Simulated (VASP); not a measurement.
**Au: a series in biaxial strain in the (111) plane**

How do stress and energy of Au follow biaxial strain in the (111) plane?

Main program and level: VASP 6.6.1; r2SCAN; plane waves and PAW (Au), in the first sound run; inputs show where later runs differ.

## Step 1: The structure

The structure is cubic, space group Fm-3m (No. 225). Conventional cell: a = 4.080 Å, b = 4.080 Å, c = 4.080 Å, α = 90.00°, β = 90.00°, γ = 90.00°. Au has 12 Au at 2.88 Å nearest.

## Step 2: Relax the crystal, r2SCAN

The series starts from the cell that this level prefers, so that zero strain is near zero stress.

This step took 2 runs in a row; the last is shown.

Level: r2SCAN; plane waves and PAW (Au).

INCAR

```
SYSTEM = Au
PREC = Accurate
ENCUT = 450
EDIFF = 1E-07
NELM = 120
ISMEAR = 1
SIGMA = 0.15
LREAL = .FALSE.
ALGO = Normal
METAGGA = R2SCAN
LASPH = .TRUE.
NBANDS = 11
LORBIT = 11
LWAVE = .FALSE.
LCHARG = .FALSE.
KPAR = 8
IBRION = 2
NSW = 40
ISIF = 3
EDIFFG = -0.005
POTIM = 0.4
```

POSCAR

```
Au
1.0
    0.0000000000      2.0637895624      2.0637895624
    2.0637895624      0.0000000000      2.0637895624
    2.0637895624      2.0637895624      0.0000000000
Au
1
Direct
    0.0000000000      0.0000000000      0.0000000000
```

KPOINTS

```
Automatic mesh
0
Gamma
25 25 25
0 0 0
```

The projector-augmented-wave data sets are Au (PBE family, release 64).

The run is started by

```
$ mpirun -np 8 vasp_std
```

Output:

```text
[banner, memory and clock lines left out]
running    8 mpi-ranks, on    1 nodes
[...]
|                                                                             |
|           W    W    AA    RRRRR   N    N  II  N    N   GGGG   !!!           |
|           W    W   A  A   R    R  NN   N  II  NN   N  G    G  !!!           |
|           W    W  A    A  R    R  N N  N  II  N N  N  G       !!!           |
|           W WW W  AAAAAA  RRRRR   N  N N  II  N  N N  G  GGG   !            |
|           WW  WW  A    A  R   R   N   NN  II  N   NN  G    G                |
|           W    W  A    A  R    R  N    N  II  N    N   GGGG   !!!           |
|                                                                             |
|     For optimal performance we recommend to set                             |
|       NCORE = 2 up to number-of-cores-per-socket                            |
|     NCORE specifies how many cores store one orbital (NPAR=cpu/NCORE).      |
|     This setting can greatly improve the performance of VASP for DFT.       |
[...]
|     You enforced a specific xc type in the INCAR file but a different       |
|     [... a line on the potential file left out ...]
|     I HOPE YOU KNOW WHAT YOU ARE DOING!                                     |
|                                                                             |

 LDA part: xc-table for (None), standard interpolation
 POSCAR, INCAR and KPOINTS ok, starting setup
[...]
entering main loop
       N       E                     dE             d eps       ncg     rms          rms(c)
DAV:   1    -0.703471633638E+01   -0.70347E+01   -0.53095E+03 10746   0.807E+02
DAV:   2    -0.540271438770E+02   -0.46992E+02   -0.44037E+02 11330   0.182E+02
DAV:   3    -0.545908710355E+02   -0.56373E+00   -0.56262E+00 11603   0.197E+01
DAV:   4    -0.545931810941E+02   -0.23101E-02   -0.23099E-02 11333   0.143E+00
[...]
DAV:  11    -0.505943510064E+02    0.45077E-04   -0.17545E-04 10898   0.115E-01    0.525E-03
DAV:  12    -0.505943511968E+02   -0.19050E-06   -0.11820E-06 11390   0.112E-02    0.216E-03
DAV:  13    -0.505943511302E+02    0.66639E-07   -0.29459E-07 10976   0.526E-03
   1 F= -.50594351E+02 E0= -.50594140E+02  d E =-.505944E+02
[...]
reached required accuracy - stopping structural energy minimisation
```

It took 33 s on 8 MPI ranks of Intel Xeon Platinum 8259CL at 2.50GHz (Skylake/Cascade Lake), shared host; peak memory 1.4 GiB.

Lines that name or quote the potential files are left out of all logs, and their timing lines are given in words.

Parts of OUTCAR (step 2):

```text
  Total       -0.0020100     -0.0020100     -0.0020100      0.0000000     -0.0000000      0.0000000
  in kB       -0.1831794     -0.1831794     -0.1831794      0.0000000     -0.0000000      0.0000000
  external PRESSURE =      -0.1831794 kB  Pullay stress =       0.0000000 kB

 POSITION                                       TOTAL-FORCE (eV/Angst)
 -----------------------------------------------------------------------------------
      0.00000      0.00000      0.00000         0.000000      0.000000      0.000000
 -----------------------------------------------------------------------------------
    total drift:                                0.000000     -0.000000      0.000000

  FREE ENERGIE OF THE ION-ELECTRON SYSTEM (eV)
  ---------------------------------------------------
  free  energy   TOTEN  =       -50.5943511302 eV

  energy  without entropy=      -50.5937173519  energy(sigma->0) =      -50.59413987

 reached required accuracy - stopping structural energy minimisation

[... 3 further parts left out ...]
[key lines of the parts left out:]
E-fermi :   8.8548
```

Read from the output:

- energy(sigma→0) of the program: -50.5941 eV
- stress, compression positive: -0.02 along [111], -0.02 across it (mean), GPa
- volume: 17.580 Å³
- ionic steps: 1

## Step 3: Strain along the normal, r2SCAN

One member in full: the plane is strained by 1.5 %, and the strain along the normal is moved by secant steps until the normal stress is under 0.012 GPa or five steps are spent; the atoms relax at each step.

This step took 4 runs, each at a new trial strain with the atoms of the one before; the last is shown.

Level: r2SCAN; plane waves and PAW (Au).

Changes to INCAR since step 2:

```diff
@@ -15,7 +15,7 @@
 LCHARG = .FALSE.
-KPAR = 8
-IBRION = 2
-NSW = 40
-ISIF = 3
-EDIFFG = -0.005
-POTIM = 0.4
+KPAR = 2
+IBRION = 1
+NSW = 25
+ISIF = 2
+EDIFFG = -0.004
+POTIM = 0.3
```

POSCAR

```
Au
1.0
   -0.0541102170      2.0406361890      2.0406361890
    2.0406361890     -0.0541102170      2.0406361890
    2.0406361890      2.0406361890     -0.0541102170
Au
1
Direct
    0.0000000000      0.0000000000      0.0000000000
```

KPOINTS is that of step 2.

The run is started by

```
$ mpirun -np 2 vasp_std
```

Output:

```text
[banner, memory and clock lines left out]
running    2 mpi-ranks, on    1 nodes
[...]
[... a notice as in an earlier step ...]

 LDA part: xc-table for (None), standard interpolation
 POSCAR, INCAR and KPOINTS ok, starting setup
[...]
entering main loop
       N       E                     dE             d eps       ncg     rms          rms(c)
DAV:   1    -0.746215084222E+01   -0.74622E+01   -0.52721E+03 34614   0.804E+02
DAV:   2    -0.540480451941E+02   -0.46586E+02   -0.43940E+02 36544   0.182E+02
DAV:   3    -0.545943381246E+02   -0.54629E+00   -0.54579E+00 37407   0.194E+01
DAV:   4    -0.545965673568E+02   -0.22292E-02   -0.22291E-02 36656   0.142E+00
[...]
DAV:  11    -0.505938194433E+02    0.43771E-04   -0.16753E-04 35111   0.112E-01    0.494E-03
DAV:  12    -0.505938200874E+02   -0.64415E-06   -0.10909E-06 36952   0.108E-02    0.189E-03
DAV:  13    -0.505938200531E+02    0.34267E-07   -0.19004E-07 28144   0.425E-03
   1 F= -.50593820E+02 E0= -.50593949E+02  d E =-.505938E+02
 BRION: g(F)=  0.809E-63 g(S)=  0.000E+00
 reached required accuracy - stopping structural energy minimisation
```

Wall time 5.5 min (2 MPI ranks); peak memory 0.63 GiB; 11 min of CPU time.

OUTCAR, selected parts (step 3):

```text
  Total       -0.0625864     -0.0625864     -0.0625864      0.0311512      0.0311512      0.0311512
  in kB       -5.6745107     -5.6745107     -5.6745107      2.8243850      2.8243850      2.8243850
  external PRESSURE =      -5.6745107 kB  Pullay stress =       0.0000000 kB

 POSITION                                       TOTAL-FORCE (eV/Angst)
 -----------------------------------------------------------------------------------
      0.00000      0.00000      0.00000         0.000000      0.000000     -0.000000
 -----------------------------------------------------------------------------------
    total drift:                                0.000000      0.000000      0.000000

  FREE ENERGIE OF THE ION-ELECTRON SYSTEM (eV)
  ---------------------------------------------------
  free  energy   TOTEN  =       -50.5938200531 eV

  energy  without entropy=      -50.5942073140  energy(sigma->0) =      -50.59394914

[... 1 part as in an earlier step ...]

[... 3 further parts left out ...]
[key lines of the parts left out:]
E-fermi :   8.7754
```

Numbers from this step:

* energy(sigma→0) of the program: -50.5939 eV
* stress, compression positive: 0.00 along [111], -0.85 across it (mean), GPa
* ionic steps: 1

## Step 4: The whole series

The other members went through these steps as far as the tables show, with the same cutoff and, step by step, the same mesh; 33 runs are not shown. The session took 6.2 core hours (wall time by ranks) on a shared machine.

| in-plane strain (%) | strain along the normal (%) | in-plane stress, tension positive (GPa) | energy above the unstrained row, extrapolated to no smearing (meV/atom) |
| --- | --- | --- | --- |
| -2.000 | 3.170 | -2.881 | 3.509 |
| -1.500 | 2.538 | -1.582 | 1.023 |
| -1.000 | 1.853 | -0.547 | -0.069 |
| -0.500 | 1.019 | 0.009 | -0.157 |
| 0 | -0.007 | 0.007 | 0.000 |
| 0.500 | -1.020 | -0.086 | -0.192 |
| 1.000 | -1.806 | ? | ? |
| 1.500 | -2.433 | 0.850 | 0.188 |
| 2.000 | -2.981 | 1.565 | 1.522 |

## Step 5: Stress from the known rows

Fitting a parabola to the 8 known rows (e: strain in %) gives stress = − 0.1871 e² + 0.9258 e + 0.1101 in GPa; the residuals are 0.37 GPa r.m.s.

For the withheld row, e = 1, the fit gives 0.849 GPa.

## Step 6: The withheld row

The calculation gives 0.238 GPa, so the prediction is 0.611 GPa too high, within twice the residual of the fit.

A cubic through all rows gives a slope of stress over strain of 17 GPa at zero strain, with a standard error of 10 GPa, and the curvature of the energy gives -18 GPa for the same modulus. The stress scatters too much for these rows to fix the modulus or the ratio of the strains; the cause was not tested.

## Step 7: What came out

| Property | Result |
| --- | --- |
| error of the predicted stress | 0.611 GPa |
| biaxial modulus | not fixed by these rows |

**Reading.** These are static values: temperature and zero-point motion are left out. In a metal the slopes also depend on mesh and smearing, which were held through the series.

## A fault in the set-up: too coarse a k mesh for gold's stiffness

The series has a 25×25×25 mesh. That is ample for the volume, but this strain is nearly a pure shear, against which gold is soft. The stresses are then so small that the error of sampling the Fermi surface, which changes as the strain moves states across it, is as large as they are.

The reruns have denser meshes. Each takes two single points, with the unstrained crystal stretched and compressed by 1 % along the normal alone. Their stresses along and across it give the cubic crystal's bulk modulus B and its shear modulus G for that direction, and the biaxial modulus is 18BG/(3B + 4G). Changes from the first run's INCAR to the rerun's:

```diff
-IBRION = 1
-NSW = 25
-EDIFFG = -0.004
-POTIM = 0.3
```

The rerun's KPOINTS:

```
Automatic mesh
0
Gamma
62 62 62
0 0 0
```

Started by `mpirun -np 8 vasp_std`, the last run ends with:

```text
DAV:  11    -0.505950907505E+02    0.43510E-04   -0.15139E-04559548   0.997E-02    0.596E-03
DAV:  12    -0.505950912514E+02   -0.50093E-06   -0.14606E-06605072   0.119E-02    0.197E-03
DAV:  13    -0.505950912716E+02   -0.20249E-07   -0.11988E-07523572   0.319E-03
   1 F= -.50595091E+02 E0= -.50595097E+02  d E =0.182517E-04
```

The runs side by side (the first runs are the series' rows at ±1 %):

| run | k mesh | biaxial modulus (GPa) | ratio of the strains | wall time |
| --- | --- | --- | --- | --- |
| first runs | 25×25×25 | 39 | -1.83 | 11 min on 2 ranks, 2 runs |
| the same again | 25×25×25 | 39 | -1.83 | 4.2 min on 2 ranks, 2 runs |
| test | 32×32×32 | 161 | -1.31 | 3.6 min on 4 ranks, 2 runs |
| test | 38×38×38 | 98 | -1.58 | 9.4 min on 4 ranks, 2 runs |
| test | 44×44×44 | 86 | -1.63 | 16 min on 4 ranks, 2 runs |
| test | 50×50×50 | 100 | -1.57 | 17 min on 8 ranks, 2 runs |
| test | 56×56×56 | 122 | -1.47 | 16 min on 8 ranks, 2 runs |
| rerun | 62×62×62 | 132 | -1.43 | 27 min on 8 ranks, 2 runs |

The series hasn't fully settled: over its last three rows the biaxial modulus still varies by 32 GPa and the ratio of the strains still varies by 0.14, so the rerun is uncertain by about that much. The first runs were on 2 MPI ranks of Intel Xeon Platinum 8259CL at 2.50GHz (Skylake/Cascade Lake), shared host. The later ones used another build of VASP 6.6.1, on AMD EPYC (Zen 3, Zen 4 and Zen 5) in virtual machines on shared hosts, so their times compare only roughly.

The biaxial modulus goes from 39 to 132 GPa and the ratio of the strains goes from -1.83 to -1.43 (-21.9 %). The stresses and energies of the first series, and any modulus or ratio taken from them, are spoilt by the mesh and aren't gold's.

Each row was also run again on the 62×62×62 mesh, with its free strain moved until the stress in that direction was at most 0.011 GPa (24 single points, 36 core hours). Stresses are along the imposed strain, tension positive, and energies are above the row of zero strain:

| imposed strain (%) | free strain, first (%) | again | stress, first (GPa) | again | energy, first (meV/atom) | again |
| --- | --- | --- | --- | --- | --- | --- |
| -2.00 | 3.18 | 3.01 | -2.88 | -3.24 | 3.51 | 6.55 |
| -1.50 | 2.55 | 2.25 | -1.58 | -2.25 | 1.02 | 3.53 |
| -1.00 | 1.86 | 1.48 | -0.55 | -1.42 | -0.07 | 1.56 |
| -0.50 | 1.03 | 0.72 | 0.01 | -0.69 | -0.16 | 0.40 |
| 0.00 | 0.00 | 0.00 | 0.01 | 0.00 | 0.00 | 0.00 |
| 0.50 | -1.01 | -0.70 | -0.09 | 0.63 | -0.19 | 0.38 |
| 1.00 | -1.80 | -1.43 | 0.24 | 1.10 | -0.30 | 1.35 |
| 1.50 | -2.43 | -2.14 | 0.85 | 1.52 | 0.19 | 2.76 |
| 2.00 | -2.97 | -2.82 | 1.57 | 1.93 | 1.52 | 4.63 |

[Lines on the potential files, build, host, timing and source positions are cut from VASP's logs without a mark.]

[Logs are printed without paths, hosts, clocks, repeated set-up lines and the standing remarks that a program may print on its own settings, such as how far it seeks lower states.]

[Hosts, paths, dates, database ids (printed as entryN), source tags and the programs' standing remarks are cut or masked in the printed files.]

[In band tables of VASP the shares of atoms and orbitals are scaled to a sum of 1 inside the atoms' spheres.]
